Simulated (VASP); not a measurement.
Write the native input for VASP 6.6.1 that does the following.

- Task: relaxation of cell and atoms
- Functional: PBE
- Potentials or basis: VASP PAW PBE potentials, release 64 (Si, Se)
- Cutoff: 500 eV
- k mesh: 3 × 3 × 3
- Occupations: gaussian, width 0.2 eV
- Spin: no spin polarisation
- Dipole correction: no
- Further INCAR settings: ALGO = Normal; EDIFF = 1e-07; IBRION = 2; EDIFFG = -0.08; NSW = 36; ISIF = 3

The structure of Si4Se3 lies in POSCAR:

```
Si4Se3
1.0
    5.2000000000      0.0000000000      0.0000000000
    0.0000000000      5.2000000000      0.0000000000
    0.0000000000      0.0000000000      5.2000000000
Si Se
4 3
Direct
    0.2000000000      0.2000000000      0.2000000000
    0.8000000000      0.8000000000      0.2000000000
    0.8000000000      0.2000000000      0.8000000000
    0.2000000000      0.8000000000      0.8000000000
    0.5000000000      0.0000000000      0.5000000000
    0.0000000000      0.5000000000      0.5000000000
    0.5000000000      0.5000000000      0.0000000000
```

These files were run (other wordings do the same):

INCAR

```
PREC = Accurate
ENCUT = 500
EDIFF = 1E-7
ISMEAR = 0
SIGMA = 0.2
LREAL = F
LASPH = T
NELM = 120
ALGO = Normal
ISIF = 3
LWAVE = F
LCHARG = F
GGA = PE
IBRION = 2
NSW = 36
EDIFFG = -0.08
GGA_COMPAT = F
NELMIN = 4
```

KPOINTS

```
regular mesh
0
Gamma
  3 3 3
```

Potentials or basis: VASP PAW PBE potentials, release 64 (Si, Se).

The run is started by

```bash
$ cat potpaw_PBE.64/Si/POTCAR potpaw_PBE.64/Se/POTCAR > POTCAR
$ mpirun -np 1 vasp_std > vasp.out
```

It gave:

```
Relaxed volume                        : 20.03 Å³/atom
Relaxed cell                          : a = 5.195 Å, b = 5.195 Å, c = 5.195 Å, α = 90.00°, β = 90.00°, γ = 90.00°
Space group after relaxing (to 0.1 Å) : P-43m (No. 215)
Energy gained by relaxing             : 172.6 meV/atom
Ionic steps                           : 8
Pressure after relaxing               : 0.2 GPa
Largest force after relaxing          : 0.057 eV/Å
```

Caveat: the k points lie up to 0.40 Å⁻¹ apart in the final cell; the highest band isn't always empty, so the run may have too few bands; the relaxation stopped at a loose force limit of 0.08 eV/Å, so its end isn't a converged minimum.

Wall time 3.1 min on 1 thread of Intel Xeon 8259CL, with other jobs on the host, peak memory 0.24 GiB.

Refining the calculation:

There is a warning in the output of the VASP run above:

```
Your highest band is occupied at some k-points! Unless you are
performing a calculation for an insulator or semiconductor, without
unoccupied bands, you have included TOO FEW BANDS!! Please increase
the parameter NBANDS in file INCAR to ensure that the highest band
is unoccupied at all k-points. It is always recommended to include
a few unoccupied bands to accelerate the convergence of
molecular-dynamics runs (even for insulators or semiconductors),
since the presence of unoccupied bands improves wavefunction
prediction and helps to suppress 'band-crossings'.
```

With 21 bands the highest one wasn't always empty. A run without an empty band can't tell whether further states should be occupied, and if they should, its results are off.

So the calculation was run again with this line in the INCAR, all else as before:

```
NBANDS = 30
```

The warning no longer appears.

|  | first run | second run |
| --- | --- | --- |
| relaxed volume per atom (Å³) | 20.03 | 20.10 |
| relaxed length of the first cell vector (Å) | 5.195 | 5.201 |

Here the values hardly move, which could only be known by checking.

Both runs used VASP 6.6.1, the later one in a build with local bug fixes. The second took 121 s on one core of an Intel Xeon Platinum 8259CL, on a shared host.
